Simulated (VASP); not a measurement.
# Mesh, vacuum, cutoff and functional for Sr(111), part 2 of 5

How far does the level below the vacuum of Sr(111) depend on the numerical settings, and how far on the functional?

VASP 6.6.1, plane waves and PAW; the level of theory is named at each step.

So far, highest filled level below the vacuum (eV): step 2 (the base run) 2.62.

### Step 3. Another mesh, mesh points along a 3, k-mesh 3×3×1

Level of this step: PBEsol; plane waves and PAW (Sr_sv) (VASP).

The mesh decides how well the Fermi level or the band edge is found.

Contents of INCAR:

```
SYSTEM = Sr
PREC = Normal
ENCUT = 350
EDIFF = 1E-06
NELM = 120
ISMEAR = 1
SIGMA = 0.1
LREAL = .FALSE.
ALGO = Normal
GGA = PS
NBANDS = 43
LORBIT = 11
LWAVE = .FALSE.
LCHARG = .FALSE.
NCORE = 4
IDIPOL = 3
LDIPOL = .TRUE.
DIPOL = 0.5 0.5 0.5
LVHAR = .TRUE.
LVACPOTAV = .TRUE.
```

Contents of POSCAR:

```
Sr
1.0
    4.2992092296      0.0000000000      0.0000000000
    2.1496046148      3.7232244090      0.0000000000
    0.0000000000      0.0000000000     39.0617378200
Sr
7
Direct
    0.0000000000      0.0000000000      0.2304044956
    0.3333333333      0.3333333333      0.3202696637
    0.6666666667      0.6666666667      0.4101348319
    0.0000000000      0.0000000000      0.5000000000
    0.3333333333      0.3333333333      0.5898651681
    0.6666666667      0.6666666667      0.6797303363
    0.0000000000      0.0000000000      0.7695955044
```

Contents of KPOINTS:

```
Automatic mesh
0
Gamma
3 3 1
0 0 0
```

PAW data sets: Sr_sv (PBE family, release 64).

On the command line:

```
mpirun -np 4 vasp_std
```

Log:

```text
[banner, memory and clock lines left out]
running    4 mpi-ranks, on    1 nodes
 distrk:  each k-point on    4 cores,    1 groups
 distr:  one band on    4 cores,    1 groups

 POSCAR found type information on POSCAR Sr
 POSCAR found :  1 types and       7 ions
 [... a notice as in an earlier step ...]

 LDA part: xc-table for (Slater+PW92), standard interpolation
 POSCAR, INCAR and KPOINTS ok, starting setup
 FFT: planning ... GRIDC
 FFT: planning ... GRID_SOFT
 FFT: planning ... GRID
 WAVECAR not read
 entering main loop
       N       E                     dE             d eps       ncg     rms          rms(c)
DAV:   1     0.379678003295E+03    0.37968E+03   -0.27633E+04   346   0.962E+02
DAV:   2     0.318044029653E+02   -0.34787E+03   -0.34352E+03   291   0.267E+02
DAV:   3    -0.702563315129E+01   -0.38830E+02   -0.38499E+02   393   0.545E+01
DAV:   4    -0.118013984996E+02   -0.47758E+01   -0.47422E+01   436   0.201E+01
DAV:   5    -0.121211249275E+02   -0.31973E+00   -0.31796E+00   412   0.396E+00    0.339E+01
DAV:   6    -0.166193178802E+02   -0.44982E+01   -0.40247E+01   412   0.134E+01    0.348E+01
DAV:   7    -0.200543719313E+02   -0.34351E+01   -0.18767E+02   353   0.112E+01    0.351E+01
DAV:   8    -0.123530995963E+02    0.77013E+01   -0.64865E+01   321   0.899E+00    0.154E+01
DAV:   9    -0.120572489488E+02    0.29585E+00   -0.11018E+01   396   0.428E+00    0.112E+01
DAV:  10    -0.116773824778E+02    0.37987E+00   -0.25007E+00   340   0.214E+00    0.699E+00
DAV:  11    -0.117287992985E+02   -0.51417E-01   -0.40606E-01   348   0.956E-01    0.707E+00
DAV:  12    -0.116549269010E+02    0.73872E-01   -0.10577E-01   356   0.627E-01    0.552E+00
DAV:  13    -0.115955852343E+02    0.59342E-01   -0.88658E-02   404   0.926E-01    0.341E+00
DAV:  14    -0.115637471042E+02    0.31838E-01   -0.70270E-02   348   0.472E-01    0.177E+00
DAV:  15    -0.115586748935E+02    0.50722E-02   -0.19942E-02   348   0.204E-01    0.135E+00
DAV:  16    -0.115555805339E+02    0.30944E-02   -0.54530E-03   356   0.204E-01    0.879E-01
DAV:  17    -0.115537852183E+02    0.17953E-02   -0.12093E-02   348   0.264E-01    0.421E-01
DAV:  18    -0.115546084474E+02   -0.82323E-03   -0.20109E-03   332   0.111E-01    0.482E-01
DAV:  19    -0.115541057133E+02    0.50273E-03   -0.62315E-03   340   0.984E-02    0.194E-01
DAV:  20    -0.115546337183E+02   -0.52801E-03   -0.12424E-03   364   0.601E-02    0.423E-01
DAV:  21    -0.115543642108E+02    0.26951E-03   -0.56386E-04   316   0.416E-02    0.227E-01
DAV:  22    -0.115542679828E+02    0.96228E-04   -0.49069E-04   332   0.396E-02    0.505E-02
DAV:  23    -0.115543558838E+02   -0.87901E-04   -0.24172E-04   332   0.318E-02    0.879E-02
DAV:  24    -0.115543785330E+02   -0.22649E-04   -0.56834E-05   340   0.173E-02    0.103E-01
DAV:  25    -0.115543760498E+02    0.24832E-05   -0.20903E-05   260   0.914E-03    0.708E-02
DAV:  26    -0.115543809584E+02   -0.49087E-05   -0.69445E-05   252   0.149E-02    0.112E-02
DAV:  27    -0.115543906935E+02   -0.97350E-05   -0.20105E-05   276   0.916E-03    0.336E-02
DAV:  28    -0.115543921864E+02   -0.14930E-05   -0.18508E-06   244   0.286E-03    0.376E-02
DAV:  29    -0.115543932438E+02   -0.10574E-05   -0.34981E-07   196   0.223E-03    0.343E-02
DAV:  30    -0.115543969633E+02   -0.37195E-05   -0.56605E-06   236   0.722E-03    0.154E-02
DAV:  31    -0.115543983798E+02   -0.14166E-05   -0.17803E-06   220   0.275E-03    0.581E-03
DAV:  32    -0.115544008981E+02   -0.25183E-05   -0.46751E-07   180   0.216E-03    0.335E-03
DAV:  33    -0.115544052149E+02   -0.43168E-05   -0.44749E-07   196   0.200E-03    0.241E-03
DAV:  34    -0.115544070137E+02   -0.17988E-05   -0.10241E-07   172   0.106E-03    0.277E-03
DAV:  35    -0.115544096216E+02   -0.26079E-05   -0.53463E-07   180   0.164E-03    0.309E-03
DAV:  36    -0.115544110782E+02   -0.14566E-05   -0.60500E-08   172   0.681E-04    0.323E-03
DAV:  37    -0.115544117056E+02   -0.62737E-06   -0.28974E-08   164   0.383E-04
 [... a notice as in an earlier step ...]

   1 F= -.11554412E+02 E0= -.11555278E+02  d E =0.259819E-02
```

Wall time 16 s (4 MPI ranks of Intel Xeon Platinum 8559C (Emerald Rapids), shared host); peak memory 0.59 GiB.

OUTCAR, selected parts (step 3):

```text
The static configuration has the point symmetry D_3d.

 Found      3 irreducible k-points:

   k-points           NKPTS =      3   k-points in BZ     NKDIM =      3   number of bands    NBANDS=     43

   NELECT =      70.0000    total number of electrons

 E-fermi :  -0.0412

 k-point     1 :       0.0000    0.0000    0.0000
  band No.  band energies     occupation
    ...
     31      -3.1723      2.00000
     32      -2.7712      2.00000
     33      -2.2950      2.00000
     34      -1.8066      2.00000
     35      -1.3795      2.00000
     36      -0.0002      0.36719
     37       0.1711     -0.01055
     38       0.4435     -0.00000
     39       0.7428     -0.00000
     40       1.0764     -0.00000
    ...

 k-point     2 :       0.3333    0.0000    0.0000
  band No.  band energies     occupation
    ...
     31      -1.8548      2.00000
     32      -1.5159      2.00000
     33      -1.1022      2.00000
     34      -0.6708      2.00000
     35      -0.2340      2.02001
     36       0.0489     -0.02300
     37       0.3380     -0.00000
     38       0.4425     -0.00000
     39       0.5441     -0.00000
     40       0.6188     -0.00000
    ...

  Total       -1.1649629     -1.1649629     -1.9891017      0.0000000      0.0000000      0.0000000
  in kB       -2.9851305     -2.9851305     -5.0969247      0.0000000      0.0000000      0.0000000
  external PRESSURE =      -3.6890619 kB  Pullay stress =       0.0000000 kB

 POSITION                                       TOTAL-FORCE (eV/Angst)
 -----------------------------------------------------------------------------------
      0.00000      0.00000      9.00000        -0.000000     -0.000000      0.103334
      2.14960      1.24107     12.51029        -0.000000      0.000000      0.004561
      4.29921      2.48215     16.02058         0.000000     -0.000000     -0.040488
      0.00000      0.00000     19.53087        -0.000000     -0.000000      0.000000
      2.14960      1.24107     23.04116        -0.000000      0.000000      0.040488
      4.29921      2.48215     26.55145         0.000000     -0.000000     -0.004561
      0.00000      0.00000     30.06174         0.000000      0.000000     -0.103334
 -----------------------------------------------------------------------------------
    total drift:                                0.000000      0.000000      0.000000

  FREE ENERGIE OF THE ION-ELECTRON SYSTEM (eV)
  ---------------------------------------------------
  free  energy   TOTEN  =       -11.5544117056 eV

  energy  without entropy=      -11.5570098986  energy(sigma->0) =      -11.55527777

 vacuum level on the upper side and lower side of the slab         2.712         2.712

 total charge
# of ion       s       p       d       tot
------------------------------------------
    1        2.063   5.678   0.116   7.857
    2        2.064   5.684   0.123   7.871
    3        2.060   5.686   0.125   7.871
    4        2.060   5.688   0.123   7.872
    5        2.060   5.686   0.125   7.871
    6        2.064   5.684   0.123   7.871
    7        2.063   5.678   0.116   7.857
--------------------------------------------------
tot         14.436  39.784   0.850  55.070

[... 7 parts as in an earlier step ...]

[... 3 further parts left out ...]
```

This step gave:

```
electronic cycles                          : 37
free energy (TOTEN)                        : -11.55 eV
energy at zero smearing                    : -11.56 eV
Fermi energy                               : -0.0412 eV
vacuum levels                              : 2.712, 2.712 eV
work functions of the upper and lower face : 2.753, 2.753 eV
highest filled level below the vacuum      : 2.753 eV
```

Force by atom:

| atom | x (eV/Å) | y (eV/Å) | z (eV/Å) | size |
| --- | --- | --- | --- | --- |
| Sr1 | 0.000 | 0.000 | 0.103 | 0.103 |
| Sr2 | 0.000 | 0.000 | 0.005 | 0.005 |
| Sr3 | 0.000 | 0.000 | -0.040 | 0.040 |
| Sr4 | 0.000 | 0.000 | 0.000 | 0.000 |
| Sr5 | 0.000 | 0.000 | 0.040 | 0.040 |
| Sr6 | 0.000 | 0.000 | -0.005 | 0.005 |
| Sr7 | 0.000 | 0.000 | -0.103 | 0.103 |

Against the base run its depth below the vacuum changes by +0.13 eV and the energy by +66.2 meV an atom.

### Step 4. Another mesh, mesh points along a 6, k-mesh 6×6×1

Edit INCAR of step 3 so:

```diff
@@ -14,3 +14,3 @@
 LCHARG = .FALSE.
-NCORE = 4
+KPAR = 4
 IDIPOL = 3
```

POSCAR is that of step 3.

Contents of KPOINTS:

```
Automatic mesh
0
Gamma
6 6 1
0 0 0
```

On the command line:

```
mpirun -np 4 vasp_std
```

Log:

```text
[banner, memory and clock lines left out]
running    4 mpi-ranks, on    1 nodes
[...]
[... a notice as in an earlier step ...]

 LDA part: xc-table for (Slater+PW92), standard interpolation
 POSCAR, INCAR and KPOINTS ok, starting setup
[...]
entering main loop
       N       E                     dE             d eps       ncg     rms          rms(c)
DAV:   1     0.352123807326E+03    0.35212E+03   -0.27804E+04   810   0.957E+02
DAV:   2     0.303661825698E+02   -0.32176E+03   -0.31691E+03   679   0.259E+02
DAV:   3    -0.735361103437E+01   -0.37720E+02   -0.37397E+02   867   0.520E+01
DAV:   4    -0.123111411430E+02   -0.49575E+01   -0.49047E+01  1020   0.201E+01
[...]
DAV:  35    -0.119748076306E+02   -0.18997E-05   -0.25543E-07   387   0.141E-03    0.156E-03
DAV:  36    -0.119748091477E+02   -0.15171E-05   -0.10570E-07   381   0.782E-04    0.149E-03
DAV:  37    -0.119748095153E+02   -0.36758E-06   -0.27235E-08   378   0.494E-04
 [... a notice as in an earlier step ...]

   1 F= -.11974810E+02 E0= -.11972187E+02  d E =-.786854E-02
```

It took 42 s on 4 MPI ranks; peak memory 1.2 GiB; 2.7 min of CPU time.

From OUTCAR (step 4):

```text
  Total       -1.9040949     -1.9040949     -2.5820248     -0.0000000     -0.0000000      0.0000000
  in kB       -4.8791011     -4.8791011     -6.6162459     -0.0000000     -0.0000000      0.0000000
  external PRESSURE =      -5.4581493 kB  Pullay stress =       0.0000000 kB

 POSITION                                       TOTAL-FORCE (eV/Angst)
 -----------------------------------------------------------------------------------
      0.00000      0.00000      9.00000        -0.000000     -0.000000      0.150733
      2.14960      1.24107     12.51029        -0.000000     -0.000000     -0.037606
      4.29921      2.48215     16.02058         0.000000     -0.000000     -0.014634
      0.00000      0.00000     19.53087         0.000000      0.000000     -0.000000
      2.14960      1.24107     23.04116        -0.000000      0.000000      0.014634
      4.29921      2.48215     26.55145        -0.000000      0.000000      0.037606
      0.00000      0.00000     30.06174         0.000000      0.000000     -0.150733
 -----------------------------------------------------------------------------------
    total drift:                                0.000000      0.000000      0.000000

  FREE ENERGIE OF THE ION-ELECTRON SYSTEM (eV)
  ---------------------------------------------------
  free  energy   TOTEN  =       -11.9748095153 eV

  energy  without entropy=      -11.9669409759  energy(sigma->0) =      -11.97218667

[... 1 part as in an earlier step ...]

[... 2 further parts left out ...]
[key lines of the parts left out:]
E-fermi :   0.0092
```

Against the base run its depth below the vacuum changes by +0.01 eV and the energy by +6.7 meV an atom.

### Step 5. Another mesh, mesh points along a 12, k-mesh 12×12×1

INCAR is that of step 4.

POSCAR is that of step 4.

Contents of KPOINTS:

```
Automatic mesh
0
Gamma
12 12 1
0 0 0
```

On the command line:

```
mpirun -np 4 vasp_std
```

Log:

```text
[... set-up lines as in an earlier step ...]
 entering main loop
       N       E                     dE             d eps       ncg     rms          rms(c)
DAV:   1     0.372052015182E+03    0.37205E+03   -0.27696E+04  2178   0.957E+02
DAV:   2     0.310122845640E+02   -0.34104E+03   -0.33630E+03  1852   0.264E+02
DAV:   3    -0.747065588420E+01   -0.38483E+02   -0.38187E+02  2358   0.541E+01
DAV:   4    -0.124066604922E+02   -0.49360E+01   -0.49165E+01  2804   0.201E+01
[...]
DAV:  31    -0.120264093629E+02   -0.32435E-05   -0.82928E-06  1468   0.744E-03    0.748E-03
DAV:  32    -0.120264117047E+02   -0.23419E-05   -0.12361E-06  1262   0.416E-03    0.683E-03
DAV:  33    -0.120264126791E+02   -0.97442E-06   -0.45060E-07  1106   0.359E-03
 [... a notice as in an earlier step ...]

   1 F= -.12026413E+02 E0= -.12024866E+02  d E =-.464035E-02
```

It took 85 s on 4 MPI ranks; peak memory 1.5 GiB.

OUTCAR, selected parts (step 5):

```text
  Total       -1.9582640     -1.9582640     -2.5164690      0.0000000      0.0000000     -0.0000000
  in kB       -5.0179053     -5.0179053     -6.4482640      0.0000000      0.0000000     -0.0000000
  external PRESSURE =      -5.4946916 kB  Pullay stress =       0.0000000 kB

 POSITION                                       TOTAL-FORCE (eV/Angst)
 -----------------------------------------------------------------------------------
      0.00000      0.00000      9.00000        -0.000000     -0.000000      0.155145
      2.14960      1.24107     12.51029        -0.000000     -0.000000     -0.053885
      4.29921      2.48215     16.02058         0.000000      0.000000     -0.005324
      0.00000      0.00000     19.53087         0.000000      0.000000      0.000000
      2.14960      1.24107     23.04116        -0.000000      0.000000      0.005324
      4.29921      2.48215     26.55145         0.000000      0.000000      0.053885
      0.00000      0.00000     30.06174         0.000000      0.000000     -0.155145
 -----------------------------------------------------------------------------------
    total drift:                                0.000000      0.000000      0.000000

  FREE ENERGIE OF THE ION-ELECTRON SYSTEM (eV)
  ---------------------------------------------------
  free  energy   TOTEN  =       -12.0264126791 eV

  energy  without entropy=      -12.0217723272  energy(sigma->0) =      -12.02486590

[... 1 part as in an earlier step ...]

[... 2 further parts left out ...]
[key lines of the parts left out:]
E-fermi :   0.0080
```

Against the base run its depth below the vacuum changes by +0.01 eV and the energy by -0.8 meV an atom.

### Step 6. The series together

Times are for 4 MPI ranks of Intel Xeon Platinum 8559C (Emerald Rapids), shared host. Results by setting:

| no. | mesh points along a | highest filled level below the vacuum (eV) | energy at zero smearing (eV) | time | memory (GiB) |
| --- | --- | --- | --- | --- | --- |
| 1 | 3 | 2.753 | -11.56 | 16 s | 0.59 |
| 2 | 6 | 2.637 | -11.97 | 42 s | 1.2 |
| 3 | 12 | 2.635 | -12.02 | 85 s | 1.5 |

[end of part 2 of 5]

[Lines on the potential files, build, host, timing and source positions are cut from VASP's logs without a mark.]

[Logs are printed without paths, hosts, clocks, repeated set-up lines and the standing remarks that a program may print on its own settings, such as how far it seeks lower states.]

[Hosts, paths, dates, database ids (printed as entryN), source tags and the programs' standing remarks are cut or masked in the printed files.]

[Runs that stopped without an error message from VASP are left out.]

[In band tables of VASP the shares of atoms and orbitals are scaled to a sum of 1 inside the atoms' spheres.]
